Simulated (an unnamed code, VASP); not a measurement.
# Cross-check of Te2Mo between VASP and the unnamed code, part 2 of 3

Aim: how closely do two programs agree when they are given the same cell, functional and k mesh? The cell is taken from a series of runs on this material, whose earlier steps may have relaxed, scaled, displaced or heated it; both programs get it as it stands.

VASP 6.6.1 and the unnamed code.

So far: Starting point; the unnamed code: zone-centre phonons, PBEsol.

## 3. VASP: zone-centre phonons, PBEsol

Level of this step: PBEsol, no spin polarisation; plane waves and PAW (Mo_sv, Te) (VASP).

The same cell, functional, mesh and smearing now go to VASP, with its own data sets.

Lines of VASP's logs that name or quote its potential files are left out.

Contents of INCAR:

```
SYSTEM = Te2Mo
PREC = Accurate
ENCUT = 500
EDIFF = 1E-08
NELM = 120
ISMEAR = 1
SIGMA = 0.2
LREAL = .FALSE.
ALGO = Normal
GGA = PS
NBANDS = 19
LASPH = .TRUE.
LORBIT = 11
LWAVE = .FALSE.
LCHARG = .FALSE.
ISIF = 2
LDIPOL = .TRUE.
IDIPOL = 3
DIPOL = 0.5 0.5 0.329
LVHAR = .TRUE.
IBRION = 8
GGA_COMPAT = .FALSE.
NELMDL = -8
KPAR = 2
```

Contents of POSCAR:

```
Te2Mo
1.0
    3.4296028271      0.0000000000      0.0000000000
   -1.7148014135      3.0889281000      0.0000000000
    0.0000000000      0.0000000000     30.4240000000
Mo Te
1 2
Direct
    0.0000000000      0.0000000000      0.3286878780
    0.3294170426      0.6588340851      0.3889218791
    0.6705829574      0.3411659149      0.2684538769
```

Contents of KPOINTS:

```
Automatic mesh
0
Gamma
15 15 1
0 0 0
```

PAW data sets: Mo_sv and Te (PBE family, release 64).

Started as:

```sh
mpirun -np 2 vasp_std
```

Output:

```text
[banner, memory and clock lines left out]
running    2 mpi-ranks, on    1 nodes
 distrk:  each k-point on    1 cores,    2 groups
 distr:  one band on    1 cores,    1 groups

 POSCAR found type information on POSCAR MoTe
 POSCAR found :  2 types and       3 ions
|                                                                             |
|               ----> ADVICE to this user running VASP <----                  |
|                                                                             |
|     You enforced a specific xc type in the INCAR file but a different       |
|     [... a line on the potential file left out ...]
|     I HOPE YOU KNOW WHAT YOU ARE DOING!                                     |
|                                                                             |

 LDA part: xc-table for (Slater+PW92), standard interpolation
 POSCAR, INCAR and KPOINTS ok, starting setup
 FFT: planning ... GRIDC
 FFT: planning ... GRID_SOFT
 FFT: planning ... GRID
 WAVECAR not read
 entering main loop
       N       E                     dE             d eps       ncg     rms          rms(c)
DAV:   1     0.129719349789E+03    0.12972E+03   -0.11953E+04  3456   0.965E+02
DAV:   2    -0.888138228606E+01   -0.13860E+03   -0.13639E+03  3462   0.191E+02
DAV:   3    -0.195904615787E+02   -0.10709E+02   -0.10610E+02  3367   0.466E+01
DAV:   4    -0.198204758106E+02   -0.23001E+00   -0.22936E+00  3638   0.707E+00
DAV:   5    -0.198229278661E+02   -0.24521E-02   -0.24517E-02  3387   0.812E-01
DAV:   6    -0.198229933340E+02   -0.65468E-04   -0.65467E-04  3669   0.106E-01
DAV:   7    -0.198229941912E+02   -0.85718E-06   -0.85678E-06  3383   0.124E-02
DAV:   8    -0.198229942179E+02   -0.26732E-07   -0.26638E-07  3682   0.163E-03    0.158E+01
DAV:   9    -0.193756289525E+02    0.44737E+00   -0.50139E+00  2495   0.125E+01    0.616E+00
DAV:  10    -0.194144033632E+02   -0.38774E-01   -0.60236E+00  2593   0.110E+01    0.476E+00
DAV:  11    -0.190682703513E+02    0.34613E+00   -0.18446E+00  2548   0.655E+00    0.144E+00
DAV:  12    -0.190725358175E+02   -0.42655E-02   -0.11743E-01  2981   0.182E+00    0.874E-01
DAV:  13    -0.190652190793E+02    0.73167E-02   -0.41743E-02  2688   0.116E+00    0.190E-01
DAV:  14    -0.190652039798E+02    0.15100E-04   -0.12439E-03  3136   0.208E-01    0.112E-01
[...]
DAV:  24    -0.190658747574E+02   -0.51860E-05   -0.15731E-07  2778   0.104E-03    0.145E-03
DAV:  25    -0.190658768872E+02   -0.21298E-05   -0.17983E-08  2464   0.396E-04    0.537E-04
DAV:  26    -0.190658784357E+02   -0.15486E-05   -0.15709E-08  2293   0.411E-04    0.450E-04
DAV:  27    -0.190658791029E+02   -0.66716E-06   -0.54288E-09  2439   0.342E-04    0.365E-04
DAV:  28    -0.190658792947E+02   -0.19180E-06    0.12219E-09  2132   0.134E-04    0.135E-04
DAV:  29    -0.190658793559E+02   -0.61253E-07    0.20744E-09  1955   0.116E-04    0.585E-05
DAV:  30    -0.190658793722E+02   -0.16274E-07    0.25987E-09  1806   0.414E-05    0.335E-05
DAV:  31    -0.190658793790E+02   -0.67303E-08    0.26697E-09  1624   0.195E-05
   1 F= -.19065879E+02 E0= -.19066860E+02  d E =0.294252E-02
 Linear response reoptimize wavefunctions to high precision
DAV:   1    -0.190658793809E+02   -0.19304E-08    0.26923E-09  1919   0.115E-05
DAV:   2    -0.190658793809E+02   -0.14552E-10    0.27035E-09  1532   0.367E-06
DAV:   3    -0.190658793809E+02    0.34561E-10    0.27018E-09  1510   0.184E-06
 Linear response DOF=           6
 Linear response progress:
  Degree of freedom:   1/  6
       N       E                     dE             d eps       ncg     rms          rms(c)
RMM:   1    -0.778506860737E+00   -0.77851E+00    0.42149E+00  2620   0.212E+01
RMM:   2    -0.576988116502E+00    0.20152E+00   -0.30910E-01  3690   0.381E+00    0.114E-01
RMM:   3    -0.577708853636E+00   -0.72074E-03   -0.59119E-03  4752   0.512E-01    0.580E-02
RMM:   4    -0.577083789800E+00    0.62506E-03   -0.48511E-04  5330   0.136E-01    0.237E-02
RMM:   5    -0.576900626730E+00    0.18316E-03   -0.78131E-05  5427   0.455E-02    0.463E-03
[...]
RMM:   4    -0.583225550751E+00    0.56775E-03   -0.41510E-04  5350   0.131E-01    0.224E-02
RMM:   5    -0.583070683118E+00    0.15487E-03   -0.64331E-05  5444   0.426E-02    0.565E-03
RMM:   6    -0.583092400064E+00   -0.21717E-04   -0.12854E-05  5338   0.151E-02    0.385E-03
RMM:   7    -0.583111725058E+00   -0.19325E-04   -0.37011E-06  5040   0.743E-03    0.174E-03
RMM:   8    -0.583124365698E+00   -0.12641E-04    0.34453E-07  5166   0.365E-03    0.849E-04
RMM:   9    -0.583127269122E+00   -0.29034E-05   -0.21428E-07  5255   0.169E-03    0.248E-04
RMM:  10    -0.583127018113E+00    0.25101E-06   -0.46265E-07  5480   0.861E-04    0.967E-05
RMM:  11    -0.583127806254E+00   -0.78814E-06   -0.12897E-07  5524   0.474E-04    0.340E-05
RMM:  12    -0.583127932059E+00   -0.12580E-06    0.24247E-08  5698   0.262E-04    0.107E-05
RMM:  13    -0.583128046298E+00   -0.11424E-06    0.95889E-09  5917   0.147E-04    0.104E-05
RMM:  14    -0.583128303217E+00   -0.25692E-06    0.43388E-08  5280   0.966E-05    0.592E-06
RMM:  15    -0.583128332197E+00   -0.28980E-07   -0.24378E-08  5789   0.548E-05    0.177E-06
RMM:  16    -0.583128413293E+00   -0.81097E-07    0.21610E-09  5341   0.366E-05    0.284E-06
[...]
RMM:   8    -0.692756704205E+00   -0.34469E-04   -0.20758E-05  4814   0.196E-02    0.106E-02
RMM:   9    -0.692765646377E+00   -0.89422E-05   -0.17847E-08  5341   0.690E-03    0.754E-03
RMM:  10    -0.692907555509E+00   -0.14191E-03   -0.74332E-06  4336   0.902E-03    0.722E-03
RMM:  11    -0.692969647254E+00   -0.62092E-04   -0.16351E-06  4619   0.574E-03    0.308E-03
RMM:  12    -0.693001025292E+00   -0.31378E-04   -0.17093E-06  4541   0.436E-03    0.138E-03
RMM:  13    -0.693018212280E+00   -0.17187E-04   -0.54111E-07  5006   0.292E-03    0.200E-03
RMM:  14    -0.693016517333E+00    0.16949E-05   -0.17194E-06  4740   0.222E-03    0.770E-04
[...]
RMM:  21    -0.692996912502E+00   -0.38462E-07    0.19807E-09  4799   0.311E-05    0.179E-05
RMM:  22    -0.692997066027E+00   -0.15353E-06   -0.29914E-09  5257   0.133E-05    0.942E-06
RMM:  23    -0.692997418937E+00   -0.35291E-06    0.42974E-10  4688   0.125E-05    0.962E-06
RMM:  24    -0.692997507984E+00   -0.89047E-07   -0.10886E-10  4860   0.506E-06    0.500E-06
RMM:  25    -0.692997723229E+00   -0.21524E-06    0.16619E-09  4339   0.538E-06    0.264E-06
RMM:  26    -0.692997758368E+00   -0.35140E-07    0.93937E-11  3856   0.290E-06    0.189E-06
RMM:  27    -0.692997768984E+00   -0.10616E-07   -0.39535E-10  3509   0.255E-06    0.572E-07
RMM:  28    -0.692997769478E+00   -0.49441E-09   -0.16442E-10  2824   0.182E-06    0.238E-07
 first order change of Fermi-energy   0.10836E+00
 force on displaced ion       1 direction 3 :   0.000   0.439 -42.616
 Linear response progress:
  Degree of freedom:   4/  6
       N       E                     dE             d eps       ncg     rms          rms(c)
RMM:   1    -0.395404104535E-01   -0.39540E-01   -0.12338E-02 10598   0.917E-01
RMM:   2    -0.361646044987E-01    0.33758E-02   -0.40392E-03  7362   0.300E-01    0.691E-02
RMM:   3    -0.362231764867E-01   -0.58572E-04   -0.27697E-04  7291   0.740E-02    0.395E-02
RMM:   4    -0.362286509407E-01   -0.54745E-05   -0.22735E-05  7632   0.233E-02    0.245E-02
RMM:   5    -0.362379022286E-01   -0.92513E-05   -0.66335E-06  7160   0.155E-02    0.261E-03
RMM:   6    -0.362318193154E-01    0.60829E-05   -0.46928E-07  7850   0.405E-03    0.830E-04
RMM:   7    -0.362287690529E-01    0.30503E-05   -0.56959E-08  7692   0.107E-03    0.581E-04
RMM:   8    -0.362283150448E-01    0.45401E-06   -0.14934E-08  7319   0.444E-04    0.444E-04
RMM:   9    -0.362280306891E-01    0.28436E-06    0.24535E-10  7364   0.226E-04    0.794E-05
RMM:  10    -0.362280135868E-01    0.17102E-07   -0.99581E-09  8315   0.701E-05    0.408E-05
RMM:  11    -0.362280083551E-01    0.52317E-08   -0.10167E-09  7613   0.175E-05    0.170E-05
 first order change of Fermi-energy  -0.22795E-03
 force on displaced ion       2 direction 1 :  -5.063   0.004   0.000
 Linear response progress:
  Degree of freedom:   5/  6
       N       E                     dE             d eps       ncg     rms          rms(c)
RMM:   1    -0.408433452281E-01   -0.40843E-01   -0.99766E-03  6037   0.932E-01
RMM:   2    -0.373928561713E-01    0.34505E-02   -0.41661E-03  4153   0.302E-01    0.706E-02
RMM:   3    -0.374537747081E-01   -0.60919E-04   -0.27986E-04  4095   0.772E-02    0.413E-02
RMM:   4    -0.374621331725E-01   -0.83585E-05   -0.22462E-05  4190   0.263E-02    0.254E-02
RMM:   5    -0.374766253553E-01   -0.14492E-04   -0.17165E-05  3846   0.224E-02    0.139E-02
RMM:   6    -0.374735679372E-01    0.30574E-05   -0.32824E-06  3837   0.139E-02    0.207E-03
RMM:   7    -0.374679251715E-01    0.56428E-05   -0.27591E-07  4425   0.397E-03    0.813E-04
RMM:   8    -0.374659647582E-01    0.19604E-05   -0.28168E-08  4324   0.810E-04    0.581E-04
RMM:   9    -0.374657340058E-01    0.23075E-06   -0.67116E-09  4289   0.286E-04    0.257E-04
RMM:  10    -0.374655482309E-01    0.18577E-06   -0.60107E-09  4374   0.137E-04    0.537E-05
RMM:  11    -0.374654758119E-01    0.72419E-07   -0.47900E-09  4392   0.407E-05    0.153E-05
RMM:  12    -0.374654728876E-01    0.29242E-08   -0.29004E-09  4284   0.155E-05    0.642E-06
 first order change of Fermi-energy   0.56568E-01
 force on displaced ion       2 direction 2 :  -0.000  -4.732   0.224
 Linear response progress:
  Degree of freedom:   6/  6
       N       E                     dE             d eps       ncg     rms          rms(c)
RMM:   1    -0.124329217623E+00   -0.12433E+00   -0.53630E-02  6335   0.169E+00
RMM:   2    -0.867008657391E-01    0.37628E-01   -0.14380E-02  4215   0.588E-01    0.325E-01
RMM:   3    -0.822499846556E-01    0.44509E-02   -0.24735E-02  4278   0.481E-01    0.231E-01
RMM:   4    -0.794625962655E-01    0.27874E-02   -0.18451E-03  3741   0.185E-01    0.104E-01
RMM:   5    -0.794909108135E-01   -0.28315E-04   -0.20723E-04  3886   0.720E-02    0.826E-02
RMM:   6    -0.795816127174E-01   -0.90702E-04   -0.13410E-04  3848   0.619E-02    0.392E-02
RMM:   7    -0.796513371814E-01   -0.69724E-04   -0.30310E-05  3924   0.292E-02    0.139E-02
RMM:   8    -0.797263181880E-01   -0.74981E-04   -0.71468E-06  4398   0.113E-02    0.345E-03
RMM:   9    -0.797758845869E-01   -0.49566E-04   -0.13157E-06  4233   0.367E-03    0.171E-03
RMM:  10    -0.798004376993E-01   -0.24553E-04   -0.58578E-07  4024   0.231E-03    0.859E-04
RMM:  11    -0.798379532614E-01   -0.37516E-04   -0.85268E-07  4009   0.239E-03    0.729E-04
RMM:  12    -0.798448134773E-01   -0.68602E-05   -0.54485E-07  4366   0.148E-03    0.622E-04
RMM:  13    -0.798500446498E-01   -0.52312E-05   -0.81522E-08  4205   0.701E-04    0.187E-04
RMM:  14    -0.798504687211E-01   -0.42407E-06   -0.20444E-07  4621   0.947E-04    0.205E-04
[...]
RMM:  19    -0.798459687767E-01    0.29100E-06    0.28799E-08  4385   0.402E-05    0.100E-05
RMM:  20    -0.798459372025E-01    0.31574E-07    0.19406E-08  4183   0.169E-05    0.752E-06
RMM:  21    -0.798459718844E-01   -0.34682E-07    0.88468E-09  3930   0.805E-06    0.300E-06
RMM:  22    -0.798460654779E-01   -0.93594E-07    0.79129E-09  3609   0.500E-06    0.231E-06
RMM:  23    -0.798461598454E-01   -0.94368E-07    0.65351E-09  3583   0.349E-06    0.128E-06
RMM:  24    -0.798462225088E-01   -0.62663E-07    0.71008E-09  3369   0.252E-06    0.642E-07
RMM:  25    -0.798462339946E-01   -0.11486E-07    0.64206E-09  2668   0.180E-06    0.290E-07
RMM:  26    -0.798462403643E-01   -0.63698E-08    0.59360E-09  2393   0.151E-06    0.254E-07
 first order change of Fermi-energy  -0.15579E+00
 force on displaced ion       2 direction 3 :   0.000   0.226  -4.510
 Linear response finished
```

## Rerun: the dipole correction in a response run

The input of VASP's phonon run in step 3 combines linear response (IBRION = 8) with the dipole correction (LDIPOL). VASP doesn't warn of that, but in this version the combination can spoil the modes that move atoms along the normal. The modes show it: a free slab can be moved in any direction at no cost, so three of them must be zero, yet only two lie within 10 cm⁻¹ of zero.

The rerun leaves the dipole correction out. Changes to INCAR:

```diff
-LDIPOL = .TRUE.
-IDIPOL = 3
-DIPOL = 0.5 0.5 0.329
-LVHAR = .TRUE.
-KPAR = 2
+KPAR = 8
```

KPAR shares the k points among the ranks. Before and after:

| run | LDIPOL |
| --- | --- |
| first run | on |
| rerun | off |
| finite displacements | on |

The modes in cm⁻¹, with imaginary ones negative and each column sorted, so that a row need not be the same vibration throughout:

| no. | first run | rerun | finite displacements |
| --- | --- | --- | --- |
| 1 | -118.3 | -0.1 | -0.1 |
| 2 | -0.1 | -0.1 | 0.0 |
| 3 | -0.1 | 0.0 | 0.0 |
| 4 | 111.4 | 111.4 | 111.4 |
| 5 | 113.5 | 113.5 | 113.3 |
| 6 | 160.5 | 160.4 | 160.4 |
| 7 | 168.4 | 168.2 | 168.1 |
| 8 | 178.7 | 178.7 | 178.6 |
| 9 | 358.2 | 252.9 | 252.1 |

Finite displacements (IBRION = 6) are an independent check, and do work with the dipole correction. Row by row, the rerun and that check differ by at most 0.8 cm⁻¹. The first run was on 2 MPI ranks of Intel Xeon 6975P-C (Granite Rapids), shared host. The new runs used another build of VASP 6.6.1, on 8 MPI ranks of AMD EPYC (Zen 3) in a virtual machine, shared host.

Row by row, the first run and the rerun differ most at no. 1 (-118.3 against -0.1 cm⁻¹) and no. 9 (358.2 against 252.9 cm⁻¹). These values supersede the first ones. Other numbers and conclusions above still rest on the first settings, and may be off too.

(Continued in part 3 of 3.)

[Lines on the potential files, build, host, timing and source positions are cut from VASP's logs without a mark.]

[Logs are printed without paths, hosts, clocks, repeated set-up lines and the standing remarks that a program may print on its own settings, such as how far it seeks lower states.]

[Hosts, paths, dates, database ids (printed as entryN), source tags and the programs' standing remarks are cut or masked in the printed files.]

[VASP runs that did not converge can be left out without a line of their own.]
